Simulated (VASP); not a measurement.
# Sr (Strontium): accuracy against cost in the precision settings and smearing, part 3 of 3

A convergence test on Sr (Strontium): the precision settings and smearing. The series runs use LDA. The start is a cell from a database of measured crystal structures.

VASP 6.6.1; LDA; plane waves and PAW (Sr_sv).

So far. Step 17 (Smearing: ISMEAR = 1, SIGMA = 0.05): Against the run before the energy at zero width moves by +0.24 meV an atom while the pressure stays within 0.01 GPa, after 11 cycles in 6 s. The entropy term T·S comes to 1.04 meV an atom in size.

## Step 18: Smearing: ISMEAR = 1, SIGMA = 0.1

Contents of INCAR:

```
SYSTEM = Sr
PREC = Accurate
ENCUT = 400
EDIFF = 1E-06
NELM = 100
ISMEAR = 1
SIGMA = 0.1
LREAL = .FALSE.
ALGO = Normal
GGA = CA
NBANDS = 11
LORBIT = 11
LWAVE = .FALSE.
LCHARG = .FALSE.
KPAR = 2
ISIF = 2
```

Contents of POSCAR:

```
Sr
1.0
    0.0000000000      3.0423500000      3.0423500000
    3.0423500000      0.0000000000      3.0423500000
    3.0423500000      3.0423500000      0.0000000000
Sr
1
Direct
    0.0000000000      0.0000000000      0.0000000000
```

Contents of KPOINTS:

```
Automatic mesh
0
Gamma
6 6 6
0 0 0
```

Potentials, in the order of the species: Sr_sv (PBE family, release 64).

Command:

```
$ mpirun -np 2 vasp_std
```

Log:

```text
[... set-up lines as in an earlier step ...]
 entering main loop
       N       E                     dE             d eps       ncg     rms          rms(c)
DAV:   1     0.303658667012E+02    0.30366E+02   -0.42200E+03   352   0.647E+02
DAV:   2    -0.438632267488E+00   -0.30804E+02   -0.30274E+02   425   0.137E+02
DAV:   3    -0.181011211759E+01   -0.13715E+01   -0.13563E+01   507   0.217E+01
DAV:   4    -0.187929465774E+01   -0.69183E-01   -0.68962E-01   456   0.447E+00
[...]
DAV:   9    -0.187432383723E+01   -0.16209E-04   -0.78552E-06   473   0.189E-02    0.206E-02
DAV:  10    -0.187432929878E+01   -0.54616E-05   -0.49714E-06   545   0.148E-02    0.269E-03
DAV:  11    -0.187432923012E+01    0.68656E-07   -0.15093E-07   235   0.286E-03
   1 F= -.18743292E+01 E0= -.18739324E+01  d E =-.119054E-02
```

Wall time 6 s (2 MPI ranks of Intel Xeon Platinum 8375C at 2.90GHz (Ice Lake), shared host); peak memory 0.24 GiB.

From OUTCAR (step 18):

```text
  Total       -0.5526164     -0.5526164     -0.5526164      0.0000000      0.0000000     -0.0000000
  in kB      -15.7208806    -15.7208806    -15.7208806      0.0000000      0.0000000     -0.0000000
  external PRESSURE =     -15.7208806 kB  Pullay stress =       0.0000000 kB

 POSITION                                       TOTAL-FORCE (eV/Angst)
 -----------------------------------------------------------------------------------
      0.00000      0.00000      0.00000        -0.000000      0.000000     -0.000000
 -----------------------------------------------------------------------------------
    total drift:                               -0.000000     -0.000000     -0.000000

  FREE ENERGIE OF THE ION-ELECTRON SYSTEM (eV)
  ---------------------------------------------------
  free  energy   TOTEN  =        -1.8743292301 eV

  energy  without entropy=       -1.8731386889  energy(sigma->0) =       -1.87393238

[... 2 parts as in an earlier step ...]

[... 1 further part left out ...]
[key lines of the parts left out:]
E-fermi :   1.2911
```

Against the run before the energy at zero width moves by +0.70 meV an atom and the pressure by -0.04 GPa, after 11 cycles in 6 s. The entropy term T·S comes to 1.19 meV an atom in size.

## Step 19: Smearing: ISMEAR = 1, SIGMA = 0.2

Changes to INCAR since step 18:

```diff
@@ -6,3 +6,3 @@
 ISMEAR = 1
-SIGMA = 0.1
+SIGMA = 0.2
 LREAL = .FALSE.
```

POSCAR is that of step 18.

KPOINTS is that of step 18.

Command:

```
$ mpirun -np 2 vasp_std
```

Log:

```text
[... set-up lines as in an earlier step ...]
 entering main loop
       N       E                     dE             d eps       ncg     rms          rms(c)
DAV:   1     0.303640785647E+02    0.30364E+02   -0.42200E+03   352   0.647E+02
DAV:   2    -0.441046435576E+00   -0.30805E+02   -0.30273E+02   425   0.137E+02
DAV:   3    -0.181229575111E+01   -0.13712E+01   -0.13536E+01   507   0.217E+01
DAV:   4    -0.188115895269E+01   -0.68863E-01   -0.68653E-01   456   0.445E+00
[...]
DAV:   9    -0.187592970397E+01   -0.17361E-04   -0.12821E-05   516   0.213E-02    0.191E-02
DAV:  10    -0.187593361528E+01   -0.39113E-05   -0.40022E-06   491   0.142E-02    0.323E-03
DAV:  11    -0.187593362749E+01   -0.12209E-07   -0.11753E-07   233   0.252E-03
   1 F= -.18759336E+01 E0= -.18743909E+01  d E =-.462827E-02
```

The job ended after 5.4 s (2 MPI ranks; peak memory 0.24 GiB; 6.4 s of CPU time).

Parts of OUTCAR (step 19):

```text
  Total       -0.5519136     -0.5519136     -0.5519136      0.0000000     -0.0000000      0.0000000
  in kB      -15.7008852    -15.7008852    -15.7008852      0.0000000     -0.0000000      0.0000000
  external PRESSURE =     -15.7008852 kB  Pullay stress =       0.0000000 kB

  FREE ENERGIE OF THE ION-ELECTRON SYSTEM (eV)
  ---------------------------------------------------
  free  energy   TOTEN  =        -1.8759336275 eV

  energy  without entropy=       -1.8713053533  energy(sigma->0) =       -1.87439087

[... 3 parts as in an earlier step ...]

[... 1 further part left out ...]
[key lines of the parts left out:]
E-fermi :   1.2924
```

Against the run before the energy at zero width moves by -0.46 meV an atom while the pressure stays within 0.01 GPa, after 11 cycles in 5.4 s. The entropy term T·S comes to 4.63 meV an atom in size.

## Step 20: Smearing: ISMEAR = 1, SIGMA = 0.5

Changes to INCAR since step 19:

```diff
@@ -6,3 +6,3 @@
 ISMEAR = 1
-SIGMA = 0.2
+SIGMA = 0.5
 LREAL = .FALSE.
```

POSCAR is that of step 19.

KPOINTS is that of step 19.

Command:

```
$ mpirun -np 2 vasp_std
```

Log:

```text
[... set-up lines as in an earlier step ...]
 entering main loop
       N       E                     dE             d eps       ncg     rms          rms(c)
DAV:   1     0.303624602907E+02    0.30362E+02   -0.42200E+03   352   0.647E+02
DAV:   2    -0.455412190740E+00   -0.30818E+02   -0.30271E+02   425   0.137E+02
DAV:   3    -0.182138920265E+01   -0.13660E+01   -0.13516E+01   507   0.217E+01
DAV:   4    -0.188988345762E+01   -0.68494E-01   -0.68303E-01   456   0.443E+00
[...]
DAV:   9    -0.188427188903E+01   -0.18500E-04   -0.27735E-05   558   0.256E-02    0.205E-02
DAV:  10    -0.188427453885E+01   -0.26498E-05   -0.39939E-06   446   0.173E-02    0.753E-03
DAV:  11    -0.188427484575E+01   -0.30690E-06   -0.13935E-07   230   0.324E-03
   1 F= -.18842748E+01 E0= -.18813460E+01  d E =-.878659E-02
```

It took 4.8 s on 2 MPI ranks; peak memory 0.24 GiB; 5.3 s of CPU time.

From OUTCAR (step 20):

```text
  Total       -0.5385812     -0.5385812     -0.5385812     -0.0000000      0.0000000     -0.0000000
  in kB      -15.3216052    -15.3216052    -15.3216052     -0.0000000      0.0000000     -0.0000000
  external PRESSURE =     -15.3216052 kB  Pullay stress =       0.0000000 kB

  FREE ENERGIE OF THE ION-ELECTRON SYSTEM (eV)
  ---------------------------------------------------
  free  energy   TOTEN  =        -1.8842748458 eV

  energy  without entropy=       -1.8754882572  energy(sigma->0) =       -1.88134598

[... 3 parts as in an earlier step ...]

[... 1 further part left out ...]
[key lines of the parts left out:]
E-fermi :   1.2873
```

Against the run before the energy at zero width moves by -6.96 meV an atom and the pressure by +0.04 GPa, after 11 cycles in 4.8 s. The entropy term T·S comes to 8.79 meV an atom in size.

## Step 21: Smearing: ISMEAR = -5

Changes to INCAR since step 20:

```diff
@@ -5,4 +5,4 @@
 NELM = 100
-ISMEAR = 1
-SIGMA = 0.5
+ISMEAR = -5
+SIGMA = 0.05
 LREAL = .FALSE.
```

POSCAR is that of step 20.

KPOINTS is that of step 20.

Command:

```
$ mpirun -np 2 vasp_std
```

Log:

```text
[... set-up lines as in an earlier step ...]
 entering main loop
       N       E                     dE             d eps       ncg     rms          rms(c)
DAV:   1     0.303945280346E+02    0.30395E+02   -0.42200E+03   352   0.647E+02
DAV:   2    -0.441008611439E+00   -0.30836E+02   -0.30327E+02   425   0.137E+02
DAV:   3    -0.181014520169E+01   -0.13691E+01   -0.13571E+01   507   0.217E+01
DAV:   4    -0.187968988566E+01   -0.69545E-01   -0.69355E-01   456   0.449E+00
DAV:   5    -0.188111122047E+01   -0.14213E-02   -0.14212E-02   488   0.529E-01    0.109E+01
DAV:   6    -0.187757375326E+01    0.35375E-02   -0.37888E-03   511   0.616E-01    0.631E+00
DAV:   7    -0.187486267921E+01    0.27111E-02   -0.73521E-03   542   0.795E-01    0.132E-01
DAV:   8    -0.187489160228E+01   -0.28923E-04   -0.28718E-04   631   0.102E-01    0.418E-02
[... 1 cycle as in an earlier step ...]
DAV:  10    -0.187491285088E+01   -0.53964E-05   -0.48615E-06   545   0.144E-02    0.240E-03
DAV:  11    -0.187491277978E+01    0.71100E-07   -0.15222E-07   238   0.287E-03
   1 F= -.18749128E+01 E0= -.18749128E+01  d E =0.000000E+00
```

Wall time 5.2 s (2 MPI ranks); peak memory 0.24 GiB; 6 s of CPU time.

From OUTCAR (step 21):

```text
  Total       -0.5388996     -0.5388996     -0.5388996     -0.0000000     -0.0000000      0.0000000
  in kB      -15.3306613    -15.3306613    -15.3306613     -0.0000000     -0.0000000      0.0000000
  external PRESSURE =     -15.3306613 kB  Pullay stress =       0.0000000 kB

  FREE ENERGIE OF THE ION-ELECTRON SYSTEM (eV)
  ---------------------------------------------------
  free  energy   TOTEN  =        -1.8749127798 eV

  energy  without entropy=       -1.8749127798  energy(sigma->0) =       -1.87491278

[... 3 parts as in an earlier step ...]

[... 1 further part left out ...]
[key lines of the parts left out:]
E-fermi :   1.3332
```

Against the first of the series the energy at zero width stays within 0.01 meV an atom and the pressure within 0.01 GPa, after 11 cycles in 5.2 s.

## Step 22: The smearing series as a table

This step: convergence of LDA results with the smearing; plane waves and PAW (VASP 6.6.1).

No new run; the numbers come from the runs before.

One cell and one 6×6×6 mesh. Free energy against width, by row:

```tsv
Gaussian width σ (eV)	free energy less that at the narrowest width (meV/atom)
0.01	0
0.05	-0.65
0.1	-4.82
0.2	-19.64
0.5	-101
```

Differences are taken from the run with ISMEAR = 0, SIGMA = 0.01. Results of the series, by row:

```tsv
setting	status	energy less the reference (meV/atom)	pressure (GPa)	gap (eV)	SCF cycles	wall time (s)
ISMEAR = 0, SIGMA = 0.01	converged	0	-1.533	0.0947	11	6.2
ISMEAR = 0, SIGMA = 0.05	converged	0.6149	-1.55	0.0952	11	4.6
ISMEAR = 0, SIGMA = 0.1	converged	0.5712	-1.571	0.0964	11	5.4
ISMEAR = 0, SIGMA = 0.2	converged	-1.062	-1.536	0.0974	11	6.2
ISMEAR = 0, SIGMA = 0.5	converged	-13.06	-1.496	-	11	5.4
ISMEAR = 1, SIGMA = 0.01	converged	0.04295	-1.533	0.0947	11	5.4
ISMEAR = 1, SIGMA = 0.05	converged	0.2786	-1.53	0.0946	11	6
ISMEAR = 1, SIGMA = 0.1	converged	0.9804	-1.572	0.0956	11	6
ISMEAR = 1, SIGMA = 0.2	converged	0.5219	-1.57	0.097	11	5.4
ISMEAR = 1, SIGMA = 0.5	converged	-6.433	-1.532	0.0988	11	4.8
ISMEAR = -5	converged	0	-1.533	0.0947	11	5.2
```

## Step 23: Results

| Item | Value |
| --- | --- |
| spread of the pressure over the precision settings | 0.00748 GPa |
| spread of the energy over the precision settings | 0.0744 meV/atom |
| spread of the pressure over the smearing | 0.0759 GPa |
| spread of the energy over the smearing | 14.0 meV/atom |

**Reading.** Among the precision settings, PREC = Low moves the energy most against PREC = Accurate (-0.1 meV an atom). The fastest converged run is PREC = Low, at 3.4 s against 4.8 s; on a shared host such times are rough. LREAL = Auto is slower here: projection in real space pays only in large cells. LASPH acts on gradient terms inside the spheres, which LDA lacks, so this test can't show its weight. The usual rule keeps the entropy term T·S under 1 meV an atom, which holds up to a width of 0.01 eV for Gaussian and 0.01 eV for first-order Methfessel-Paxton. That rule is made for Methfessel-Paxton; with the other schemes the zero-width estimate is the energy to use. Farthest in energy from the narrowest smearing lies ISMEAR = 0, SIGMA = 0.5 (-13.1 meV an atom, +0.04 GPa). On a fixed mesh a narrow width is not the exact answer for a metal: it samples the Fermi surface more noisily. Forces vanish by symmetry in this cell, so the series can't test them.

## A fault in the set-up: a gap that belongs to the k points

The gap of the single point in step 18 is read on a 6×6×6 mesh. That only samples the bands. Where the band edges lie between the points the gap comes out too wide, and bands that touch or cross can seem to have a gap. VASP doesn't warn of that.

Below, "first run" is the single point in step 18. The reruns are single points on the cell at which that run ended, with a narrow smearing, on meshes that are multiples of six and so hold the zone's halves and thirds. Changes from the first run's INCAR to the rerun's:

```diff
-ISMEAR = 1
+ISMEAR = 0
-SIGMA = 0.1
+SIGMA = 0.01
```

The rerun's KPOINTS:

```
Automatic mesh
0
Gamma
18 18 18
0 0 0
```

Started by `mpirun -np 2 vasp_std`, the last run ends with:

```text
DAV:   9    -0.189627134675E+01   -0.16576E-04   -0.21788E-05  6888   0.235E-02    0.196E-02
DAV:  10    -0.189627313465E+01   -0.17879E-05   -0.32727E-06  5342   0.158E-02    0.603E-03
DAV:  11    -0.189627335319E+01   -0.21855E-06   -0.11102E-07  2638   0.283E-03
   1 F= -.18962734E+01 E0= -.18962351E+01  d E =-.765692E-04
```

The runs side by side ("none" means an overlap, or a gap under 0.02 eV):

| run | k mesh | gap (eV) | wall time |
| --- | --- | --- | --- |
| first run | 6×6×6 | 0.096 | 6 s on 2 ranks |
| the same again | 6×6×6 | 0.096 | 2.1 s on 2 ranks |
| test | 12×12×12 | none | 7.6 s on 2 ranks |
| rerun | 18×18×18 | none | 20 s on 2 ranks |

The first run was on 2 MPI ranks of Intel Xeon Platinum 8375C at 2.90GHz (Ice Lake), shared host. The later ones used another build of VASP 6.6.1, on AMD EPYC (Zen 3 and Zen 4) in virtual machines on shared hosts, so their times compare only roughly.

The gap of 0.096 eV came from the sampling. With LDA, this cell of Sr has none above 0.02 eV: its bands overlap, touch or nearly touch, so at this level it is a metal or semimetal for practical purposes. Where the text above gives it a gap or calls it not metallic, that holds for the sampled points alone. Any other gap in this study is an upper bound in the same way, and wasn't redone in this section.

[Lines on the potential files, build, host, timing and source positions are cut from VASP's logs without a mark.]

[Logs are printed without paths, hosts, clocks, repeated set-up lines and the standing remarks that a program may print on its own settings, such as how far it seeks lower states.]

[Hosts, paths, dates, database ids (printed as entryN), source tags and the programs' standing remarks are cut or masked in the printed files.]

[In band tables of VASP the shares of atoms and orbitals are scaled to a sum of 1 inside the atoms' spheres.]
